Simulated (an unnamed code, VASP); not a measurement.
# Si3As: VASP beside the unnamed code

The input INCAR:

```
PREC = Accurate
ENCUT = 600
EDIFF = 1E-6
ISMEAR = 0
SIGMA = 0.1
LREAL = False
LASPH = True
NELM = 100
ALGO = Normal
ISIF = 3
LWAVE = False
LCHARG = False
GGA = PE
IBRION = 2
NSW = 100
EDIFFG = -0.01
```

File KPOINTS:

```
regular mesh
0
Gamma
  12 12 12
```

Contents of POSCAR:

```
Si3As
1.0
    0.0000000000      3.1815911343      3.1815911343
    3.1815911343      0.0000000000      3.1815911343
    3.1815911343      3.1815911343      0.0000000000
Si As
3 1
Direct
    0.2500000000      0.2500000000      0.2500000000
    0.5000000000      0.5000000000      0.5000000000
    0.7500000000      0.7500000000      0.7500000000
    0.0000000000      0.0000000000      0.0000000000
```

Input for the unnamed code:

```yaml
crystal:
  lattice:
    - [0.0, 3.1815911343, 3.1815911343]
    - [3.1815911343, 0.0, 3.1815911343]
    - [3.1815911343, 3.1815911343, 0.0]
  atoms:
    - { symbol: Si, position: [0.25, 0.25, 0.25] }
    - { symbol: Si, position: [0.5, 0.5, 0.5] }
    - { symbol: Si, position: [0.75, 0.75, 0.75] }
    - { symbol: As, position: [0.0, 0.0, 0.0] }
basis:
  ecutwfc: 420
kpoints:
  mp_grid: { grid: [12, 12, 12] }
hamiltonian:
  xc: pbe
scf:
  occupations: { method: gaussian, width: 0.1 }
output:
  forces: true
  stress: true
  eigenvalues: true
relax:
  adjacent_minimum: "off"
  f_tol: 0.01
  max_steps: 80
  cell: { stress_tol: 0.05 }
```

Alike in both runs: task relaxation of cell and atoms; functional PBE; k mesh 12 × 12 × 12; occupations gaussian, width 0.1 eV; no spin polarisation.

|  | VASP | unnamed code |
| --- | --- | --- |
| version | VASP 6.6.1 | unnamed code |
| potentials or method | VASP PAW PBE potentials, release 64 (Si, As) | scalar-relativistic, plane waves, PAW |
| plane-wave cutoff (eV) | 600 | 420 |
| valence electrons in the cell | 17 | 27 |

```csv
,VASP,unnamed code,unnamed code less VASP
"gap on the k mesh at the Fermi level, each at its own relaxed structure (eV)",none,none,-
relaxed volume (Å³/atom),15.88,15.87,-0.009
relaxed length of the cell vector where the two differ most in proportion (Å),4.479,4.478,-0.0008
```

A gap of «none» marks a metal or a gap that the smearing closes. VASP's potentials hold 17 valence electrons a cell and the unnamed code's 27, so a difference there can come from the potentials and not from the codes.

Noted on VASP's run: too few bands were computed for a metal, which may touch its energy and stress.

Run times:

|  | VASP | unnamed code |
| --- | --- | --- |
| wall time | not given | 8.1 s |
| run on | 1 core | 1 thread |
| processor | AMD EPYC 9R45 (Zen 5) | AMD EPYC 9R45 (Zen 5) |
| launch command | `mpirun -np 1 vasp_std > vasp.out` | `dft run input.yaml --threads 1 --pin off --max-ram 2560MiB --backend cpu --events-out ev --progress --plain --runs-dir out` |

Each run was timed once on a shared host, so it is rough. The unnamed code's time covers its whole relaxation, of 4 steps. The unnamed code was a development build.

A second look at the settings:

There is a warning in the output of the VASP run above:

```
Your highest band is occupied at some k-points! Unless you are
performing a calculation for an insulator or semiconductor, without
unoccupied bands, you have included TOO FEW BANDS!! Please increase
the parameter NBANDS in file INCAR to ensure that the highest band
is unoccupied at all k-points. It is always recommended to include
a few unoccupied bands to accelerate the convergence of
molecular-dynamics runs (even for insulators or semiconductors),
since the presence of unoccupied bands improves wavefunction
prediction and helps to suppress 'band-crossings'.
```

With 12 bands the highest one wasn't always empty. A run without an empty band can't tell whether further states should be occupied, and if they should, its results are off.

So the calculation was run again with this line in the INCAR, and nothing else changed:

```
NBANDS = 18
```

The warning no longer appears.

|  | first run | second run |
| --- | --- | --- |
| relaxed volume per atom (Å³) | 15.88 | 15.89 |
| relaxed length of the first cell vector (Å) | 4.479 | 4.479 |

Here the values hardly move, which could only be known by checking.

Both runs used VASP 6.6.1, the later one in a build with local bug fixes.
